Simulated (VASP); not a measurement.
Set up this calculation in VASP 6.6.1, as the native input.

```yaml
Task: dielectric tensor
Functional: r2SCAN
Potentials_or_basis: VASP PAW PBE potentials, release 64 (Ba_sv, Ti_sv, O)
Cutoff: 520 eV
k_mesh: 6 × 6 × 6
Occupations: gaussian, width 0.01 eV
Spin: no spin polarisation
Dipole_correction: no
Further_INCAR_settings: ALGO = Normal; EDIFF = 1e-08
```

The structure of BaTiO3 lies in POSCAR:

```
BaTiO3
1.0
    3.8925998650      0.0000000000      0.0000000000
    0.0000000000      3.8925998650      0.0000000000
    0.0000000000      0.0000000000      4.0307262038
Ba Ti O
1 1 3
Direct
    0.5000000000      0.5000000000      0.5802032617
    0.0000000000      0.0000000000      0.0957206811
    0.0000000000      0.5000000000      0.0642725252
    0.5000000000      0.0000000000      0.0642725252
    0.0000000000      0.0000000000      0.5555279967
```

This cell differs from its parent crystal: strain -2.0%.

The input as run:

INCAR

```
PREC = Accurate
ENCUT = 520
EDIFF = 1E-8
ISMEAR = 0
SIGMA = 0.01
LREAL = False
LASPH = True
NELM = 100
ALGO = Normal
ISIF = 2
LWAVE = False
LCHARG = False
METAGGA = R2SCAN
LMIXTAU = True
LCALCEPS = True
```

KPOINTS

```
regular mesh
0
Gamma
  6 6 6
```

Potentials or basis: VASP PAW PBE potentials, release 64 (Ba_sv, Ti_sv, O).

The run is started by

```console
$ cat potpaw_PBE.64/Ba_sv/POTCAR potpaw_PBE.64/Ti_sv/POTCAR potpaw_PBE.64/O/POTCAR > POTCAR
$ mpirun -np 1 vasp_std > vasp.out
```

Results of the run:

The band gap on the k mesh is 2.30 eV (least direct gap 2.68 eV) and the electronic dielectric tensor (diagonal) is 5.77, 5.77, 5.27. The born charges (mean of the diagonal) is Ba +2.76; Ti +6.57; O -3.20, -2.92 (equal values listed once) e.

Caveat: the cell differs from its parent crystal (strain -2.0%); spin-orbit coupling is left out, which moves the levels of the heavy elements.

Wall time 2.5 h on 1 thread of Oxide Virtual Turin-like Processor, on a shared host, peak memory 0.56 GiB.

Follow-up:

There is a warning in the output of the VASP run above:

```
One or more components of EFIELD_PEAD are too large for comfort. In
all probability, you are too near to the onset of Zener tunneling.
Possible SOLUTIONS:
) Choose a smaller electric field.
) Use a less dense grid of k-points.
```

The finite field is too strong for this gap and k mesh. Near the onset of Zener tunnelling the polarised state is no longer stable, and the response needn't be linear. A weaker field also needs a tight EDIFF, as the signal shrinks with it.

The run was repeated with this line in the INCAR, and nothing else changed:

```
EFIELD_PEAD = 0.002 0.002 0.002
```

The warning no longer appears.

|  | first run | second run |
| --- | --- | --- |
| electronic dielectric constant, mean of the diagonal | 5.60 | 5.55 |
| largest Born charge in size, mean of the diagonal (e) | 6.57 | 6.39 |

With the change the largest Born charge falls by 0.18 e and the dielectric constant falls by 0.05 (0.9 %). The weaker field's signal is nearer the noise of the electronic convergence, so the difference is a guide to the uncertainty rather than a correction.

Both runs used VASP 6.6.1, the later one in a build with local bug fixes that don't change this comparison. The second took 21 min on one core of an Intel Xeon 6975P-C, on a shared host.
